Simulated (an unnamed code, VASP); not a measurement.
## MnMo in two plane-wave programs

One calculation is typed for both programs; each brings its own data sets and cutoff. How far apart do they land? The cell is invented: As first built, before any earlier steps moved the atoms (in the runner's words): it takes the VMo structure with some of its atoms replaced by other elements, volume scaled by an estimate. It may not be a known or stable phase. The cell is taken from a series of VASP runs on this material, whose earlier steps may have relaxed, scaled or displaced it; both programs get it as it stands.

Program: the unnamed code. Level of theory: plane waves, with VASP 6.6.1 beside it; relaxation of cell and atoms at PBE. Results are calculated unless marked as measured.

**1. The structure**

Symmetry: Cmmm, No. 65, orthorhombic system. Conventional cell: a = 3.105 Å, b = 4.282 Å, c = 4.110 Å, α = 90.00°, β = 90.00°, γ = 90.00°. Nearest to Mo lie 4 Mn at 2.58 Å and 4 Mo at 2.64 Å. Nearest to Mn lie 4 Mo at 2.58 Å and 4 Mn at 2.64 Å. As first built, before any earlier steps moved the atoms (in the runner's words): sites of the VMo structure (space group 65) filled with other elements, volume scaled by an estimate. Farther neighbours are not listed.

Coordinates:

```xyz
2
Lattice="1.5526 -2.1412 0.0000 1.5526 2.1412 0.0000 0.0000 0.0000 4.1100" Properties=species:S:1:pos:R:3 pbc="T T T"
Mo    0.0000    0.0000    0.0000
Mn    1.5526    0.0000    2.0550
```

**2. VASP: relaxation of cell and atoms, PBE**

The relaxed volume is the usual yardstick between codes: its relative difference is about their pressure difference at one cell divided by the bulk modulus.

Lines of VASP's logs that name or quote its potential files are left out.

Input file INCAR:

```
SYSTEM = MnMo
PREC = Accurate
ENCUT = 400
EDIFF = 1E-06
NELM = 100
ISMEAR = -1
SIGMA = 0.05
LREAL = .FALSE.
ALGO = Normal
GGA = PE
NBANDS = 20
ISPIN = 2
MAGMOM = 1 4
LMAXMIX = 4
LORBIT = 11
LWAVE = .FALSE.
LCHARG = .FALSE.
IBRION = 2
NSW = 60
ISIF = 3
EDIFFG = -0.01
```

Input file POSCAR:

```
MnMo
1.0
    1.5526315009     -2.1411957889      0.0000000000
    1.5526315009      2.1411957889      0.0000000000
    0.0000000000      0.0000000000      4.1100242759
Mo Mn
1 1
Direct
    0.0000000000      0.0000000000      0.0000000000
    0.5000000000      0.5000000000      0.5000000000
```

Input file KPOINTS:

```
Automatic mesh
0
Gamma
8 8 5
0 0 0
```

The projector-augmented-wave data sets are Mo_sv and Mn_pv (PBE family, release 64).

Command:

```console
$ mpirun -np 1 vasp_std
```

Numbers of over 12 decimals in the logs are rounded to 6 here.

What it wrote:

```text
[banner, memory and clock lines left out]
running    1 mpi-ranks, on    1 nodes
 distrk:  each k-point on    1 cores,    1 groups
 distr:  one band on    1 cores,    1 groups

 POSCAR found type information on POSCAR MoMn
 POSCAR found :  2 types and       2 ions
 LDA part: xc-table for (Slater+PW92), standard interpolation
 POSCAR, INCAR and KPOINTS ok, starting setup
 FFT: planning ... GRIDC
 FFT: planning ... GRID_SOFT
 FFT: planning ... GRID
 WAVECAR not read
 entering main loop
       N       E                     dE             d eps       ncg     rms          rms(c)
DAV:   1     0.235627611063E+03    0.23563E+03   -0.13601E+04  5080   0.138E+03
DAV:   2    -0.131408022792E+02   -0.24877E+03   -0.24076E+03  5280   0.416E+02
DAV:   3    -0.209074659083E+02   -0.77667E+01   -0.75919E+01  5516   0.812E+01
DAV:   4    -0.209853343169E+02   -0.77868E-01   -0.77410E-01  5528   0.827E+00
DAV:   5    -0.209862853274E+02   -0.95101E-03   -0.95100E-03  5584   0.943E-01    0.242E+01
DAV:   6    -0.276434867433E+02   -0.66572E+01   -0.71661E+01  5392   0.596E+01    0.332E+01
DAV:   7    -0.200307905722E+02    0.76127E+01   -0.84199E+01  5608   0.497E+01    0.866E+00
DAV:   8    -0.195841267204E+02    0.44666E+00   -0.27438E+00  5512   0.119E+01    0.325E+00
DAV:   9    -0.196301168770E+02   -0.45990E-01   -0.90252E-02  5424   0.221E+00    0.187E+00
DAV:  10    -0.196486440207E+02   -0.18527E-01   -0.83833E-02  5704   0.155E+00    0.101E+00
DAV:  11    -0.196561368814E+02   -0.74929E-02   -0.29057E-02  5780   0.103E+00    0.481E-01
DAV:  12    -0.196587012762E+02   -0.25644E-02   -0.13917E-02  5912   0.608E-01    0.282E-01
DAV:  13    -0.196593289721E+02   -0.62770E-03   -0.22633E-03  5688   0.268E-01    0.183E-01
DAV:  14    -0.196595610258E+02   -0.23205E-03   -0.17514E-03  5708   0.236E-01    0.591E-02
DAV:  15    -0.196595896181E+02   -0.28592E-04   -0.11924E-04  5332   0.667E-02    0.221E-02
DAV:  16    -0.196595920492E+02   -0.24311E-05   -0.14502E-05  5776   0.221E-02    0.672E-03
DAV:  17    -0.196595918501E+02    0.19910E-06   -0.11984E-06  2796   0.841E-03
   1 F= -.19659592E+02 E0= -.19649439E+02  d E =-.196596E+02  mag=     1.3715
[... from here on, the cycles between the ionic steps are left out ...]
   2 F= -.19659619E+02 E0= -.19649492E+02  d E =-.271839E-04  mag=     1.3693
   3 F= -.19659637E+02 E0= -.19649508E+02  d E =-.451490E-04  mag=     1.3712
   4 F= -.19659631E+02 E0= -.19649494E+02  d E =-.389774E-04  mag=     1.3714
   5 F= -.19659670E+02 E0= -.19649552E+02  d E =-.391396E-04  mag=     1.3796
   6 F= -.19659682E+02 E0= -.19649665E+02  d E =-.515700E-04  mag=     1.4056
   7 F= -.19659697E+02 E0= -.19649649E+02  d E =-.661957E-04  mag=     1.3977
   8 F= -.19659691E+02 E0= -.19649610E+02  d E =-.602541E-04  mag=     1.3895
   9 F= -.19659686E+02 E0= -.19649592E+02  d E =-.549807E-04  mag=     1.3861
  10 F= -.19659688E+02 E0= -.19649595E+02  d E =-.569509E-04  mag=     1.3864
  11 F= -.19659690E+02 E0= -.19649600E+02  d E =-.590397E-04  mag=     1.3872
  12 F= -.19659691E+02 E0= -.19649603E+02  d E =-.598390E-04  mag=     1.3878
  13 F= -.19659694E+02 E0= -.19649612E+02  d E =-.304227E-05  mag=     1.3846
  14 F= -.19659704E+02 E0= -.19649624E+02  d E =-.133423E-04  mag=     1.3866
 curvature:  -0.28 expect dE=-0.120E-04 dE for cont linesearch -0.560E-05
 ZBRENT: interpolating
 opt :   0.3328  next Energy=   -19.659707 (dE=-0.167E-04)
 bond charge predicted
       N       E                     dE             d eps       ncg     rms          rms(c)
DAV:   1    -0.196597584629E+02   -0.54039E-04   -0.10365E-03  5184   0.378E-01    0.823E-02
DAV:   2    -0.196598958078E+02   -0.13734E-03   -0.16645E-03  5464   0.308E-01    0.162E-01
DAV:   3    -0.196597047963E+02    0.19101E-03   -0.12159E-03  5708   0.224E-01    0.227E-02
DAV:   4    -0.196597015673E+02    0.32289E-05   -0.24786E-05  5288   0.382E-02    0.131E-02
DAV:   5    -0.196597014020E+02    0.16535E-06   -0.50780E-07  2596   0.734E-03
  15 F= -.19659701E+02 E0= -.19649619E+02  d E =-.107355E-04  mag=     1.3871
 curvature:  -0.17 expect dE=-0.126E-05 dE for cont linesearch -0.436E-08
 trial: gam= 0.14394 g(F)=  0.377E-59 g(S)=  0.759E-05 ort = 0.109E-05 (trialstep = 0.896E+00)
 search vector abs. value=  0.884E-05
 reached required accuracy - stopping structural energy minimisation
```

OUTCAR, selected parts (step 2):

```text
ion  position               nearest neighbor table
   1  0.000  0.000  0.000-   2 2.58   2 2.58   2 2.58   2 2.58   2 2.97   2 2.97   2 2.97   2 2.97

  LATTYP: Found a base centered orthorhombic cell.
 ALAT       =     3.1052630018
 B/A-ratio  =     1.3790753232
 C/A-ratio  =     1.3235672062

 Subroutine GETGRP returns: Found  8 space group operations
 (whereof  8 operations were pure point group operations)

The static configuration has the point symmetry D_2h.

 Found     63 irreducible k-points:

   k-points           NKPTS =     63   k-points in BZ     NKDIM =     63   number of bands    NBANDS=     20

   dimension x,y,z NGX =    18 NGY =   18 NGZ =   28
   dimension x,y,z NGXF=    36 NGYF=   36 NGZF=   56

   ENCUT  =  400.0 eV  29.40 Ry    5.42 a.u.   4.31  4.31  6.70*2*pi/ulx,y,z

   NELECT =      27.0000    total number of electrons

 k-points in reciprocal lattice and weights: Automatic mesh
   0.00000000  0.00000000  0.00000000       0.003
   0.12500000 -0.00000000  0.00000000       0.013
   0.25000000 -0.00000000  0.00000000       0.013
   0.37500000  0.00000000  0.00000000       0.013
   0.50000000 -0.00000000  0.00000000       0.006
   0.12500000  0.12500000  0.00000000       0.006
   0.25000000  0.12500000  0.00000000       0.013
   0.37500000  0.12500000  0.00000000       0.013
   0.50000000  0.12500000  0.00000000       0.013
[...]
-0.37500000  0.37500000  0.40000000       0.013
   0.50000000  0.50000000  0.40000000       0.006

 average (electrostatic) potential at core
       1 -70.4118       2 -63.4216

 E-fermi :  11.1565

 spin component 1
 k-point     1 :       0.0000    0.0000    0.0000
  band No.  band energies     occupation
    ...
     11       9.2570      1.00000
     12       9.8196      1.00000
     13       9.8508      1.00000
     14      10.6952      0.99990
     15      11.1093      0.71976
     16      13.0996      0.00000
     17      13.4776      0.00000
     18      13.8574      0.00000
     19      14.7029      0.00000
     20      22.3658      0.00000

 k-point     2 :       0.1250   -0.0000    0.0000
  band No.  band energies     occupation
    ...
     11       9.2162      1.00000
     12       9.6804      1.00000
     13      10.1636      1.00000
     14      10.4477      1.00000
     15      11.1329      0.61608
     16      11.6362      0.00007
     17      13.3153      0.00000
     18      13.9490      0.00000
     19      16.3023      0.00000
     20      22.2297      0.00000

 k-point     3 :       0.2500   -0.0000    0.0000
  band No.  band energies     occupation
    ...
     11       8.9758      1.00000
     12       9.3225      1.00000
     13       9.5952      1.00000
     14      10.6645      0.99995
     15      10.7437      0.99974
     16      11.7338      0.00001
     17      13.3256      0.00000
     18      13.6443      0.00000
     19      18.7895      0.00000
     20      21.5525      0.00000

 k-point     4 :       0.3750    0.0000    0.0000
  band No.  band energies     occupation
    ...
     11       8.7720      1.00000
     12       8.9393      1.00000
     13       9.1226      1.00000
     14      10.5261      1.00000
     15      10.9275      0.98985
     16      13.0248      0.00000
     17      13.3324      0.00000
     18      13.9616      0.00000
     19      19.0113      0.00000
     20      21.2506      0.00000

 k-point     5 :       0.5000   -0.0000    0.0000
  band No.  band energies     occupation
    ...
     11       8.7666      1.00000
     12       8.9437      1.00000
     13       9.2703      1.00000
     14      10.5400      1.00000
     15      10.8980      0.99434
     16      13.1986      0.00000
     17      13.9428      0.00000
     18      13.9729      0.00000
     19      18.1327      0.00000
     20      21.7222      0.00000

 k-point     6 :       0.1250    0.1250    0.0000
  band No.  band energies     occupation
    ...
     11       9.4242      1.00000
     12       9.8844      1.00000
     13      10.2198      1.00000
     14      10.2250      1.00000
     15      10.5661      0.99999
     16      11.1647      0.45929
     17      13.2051      0.00000
     18      13.8543      0.00000
     19      18.0684      0.00000
     20      22.0170      0.00000

  Total        0.0175366      0.0023431     -0.0013405      0.0000000      0.0000000      0.0000000
  in kB        1.0284280      0.1374087     -0.0786134      0.0000000      0.0000000      0.0000000
  external PRESSURE =       0.3624078 kB  Pullay stress =       0.0000000 kB

  energy-cutoff  :      400.00
  volume of cell :       27.32
      direct lattice vectors                 reciprocal lattice vectors
     1.555843870 -2.137686368  0.000000000     0.321369007 -0.233897735  0.000000000
     1.555843870  2.137686368  0.000000000     0.321369007  0.233897735  0.000000000
     0.000000000  0.000000000  4.107173621     0.000000000  0.000000000  0.243476437

 POSITION                                       TOTAL-FORCE (eV/Angst)
 -----------------------------------------------------------------------------------
      0.00000      0.00000      0.00000        -0.000000      0.000000      0.000000
      1.55584      0.00000      2.05359         0.000000     -0.000000      0.000000
 -----------------------------------------------------------------------------------
    total drift:                               -0.000000     -0.000000     -0.000000

  FREE ENERGIE OF THE ION-ELECTRON SYSTEM (eV)
  ---------------------------------------------------
  free  energy   TOTEN  =       -19.6597014020 eV

  energy  without entropy=      -19.6395357655  energy(sigma->0) =      -19.64961858

 reached required accuracy - stopping structural energy minimisation

 total charge
# of ion       s       p       d       tot
------------------------------------------
    1        2.403   6.208   3.975  12.585
    2        0.373   6.331   5.091  11.795
--------------------------------------------------
tot          2.776  12.539   9.065  24.380

 magnetization (x)
# of ion       s       p       d       tot
------------------------------------------
    1       -0.012  -0.020  -0.260  -0.292
    2        0.009   0.002   1.683   1.694
--------------------------------------------------
tot         -0.004  -0.018   1.423   1.402

[... 6 further parts left out ...]
```

The magnetic state follows from one typed start and may not be the lowest.

**Going back: LASPH was left off**

The input of VASP's cell relaxation in step 2 doesn't set LASPH, which is off by default. Inside the PAW spheres, exchange and correlation then miss part of what the density's non-spherical shape contributes. That usually matters most for d and f shells, such as those of Mo and Mn, and VASP doesn't warn of it.

The rerun turns LASPH on. Its thresholds are tighter too, and the first input is also run with tightened thresholds, to tell their effect from the setting's. Changes to INCAR:

```diff
-EDIFF = 1E-06
+EDIFF = 1E-08
-NELM = 100
+NELM = 300
-NSW = 60
+NSW = 200
-EDIFFG = -0.01
+EDIFFG = -0.0035
+KPAR = 2
+LASPH = .TRUE.
```

KPAR shares the k points among the ranks. Started by `mpirun -np 2 vasp_std`, it ends with:

```text
DAV:   5    -0.196678048556E+02    0.90077E-07   -0.44934E-07  5464   0.586E-03    0.320E-03
DAV:   6    -0.196678048062E+02    0.49384E-07   -0.14828E-07  5476   0.280E-03    0.137E-03
DAV:   7    -0.196678048108E+02   -0.45388E-08   -0.27154E-08  3476   0.113E-03
   7 F= -.19667805E+02 E0= -.19657651E+02  d E =-.226481E-05  mag=     1.3399
 trial-energy change:   -0.000002  1 .order   -0.000002   -0.000003   -0.000002
 step:   2.5536(harm=  2.5536)  dis= 0.00000  next Energy=   -19.667806 (dE=-0.344E-05)
 reached required accuracy - stopping structural energy minimisation
```

Before and after:

| run | LASPH | volume (Å³/atom) | largest atomic moment (μB) |
| --- | --- | --- | --- |
| first run | off | 13.660 | 1.694 |
| tighter thresholds | off | 13.664 | 1.703 |
| rerun | on | 13.647 | 1.643 |

The first run was on 1 MPI rank of Intel Xeon Platinum 8259CL at 2.50GHz (Skylake/Cascade Lake), shared host. The new runs used another build of VASP 6.6.1, on 2 MPI ranks of AMD EPYC (Zen 4) in a virtual machine, shared host.

The largest atomic moment goes from 1.694 to 1.643 μB (-3.0 %). The new values replace the first ones. The other numbers above are still those of the first settings.

(Part 1 of 2 ends here.)

[Lines on the potential files, build, host, timing and source positions are cut from VASP's logs without a mark.]

[Logs are printed without paths, hosts, clocks, repeated set-up lines and the standing remarks that a program may print on its own settings, such as how far it seeks lower states.]

[Hosts, paths, dates, database ids (printed as entryN), source tags and the programs' standing remarks are cut or masked in the printed files.]
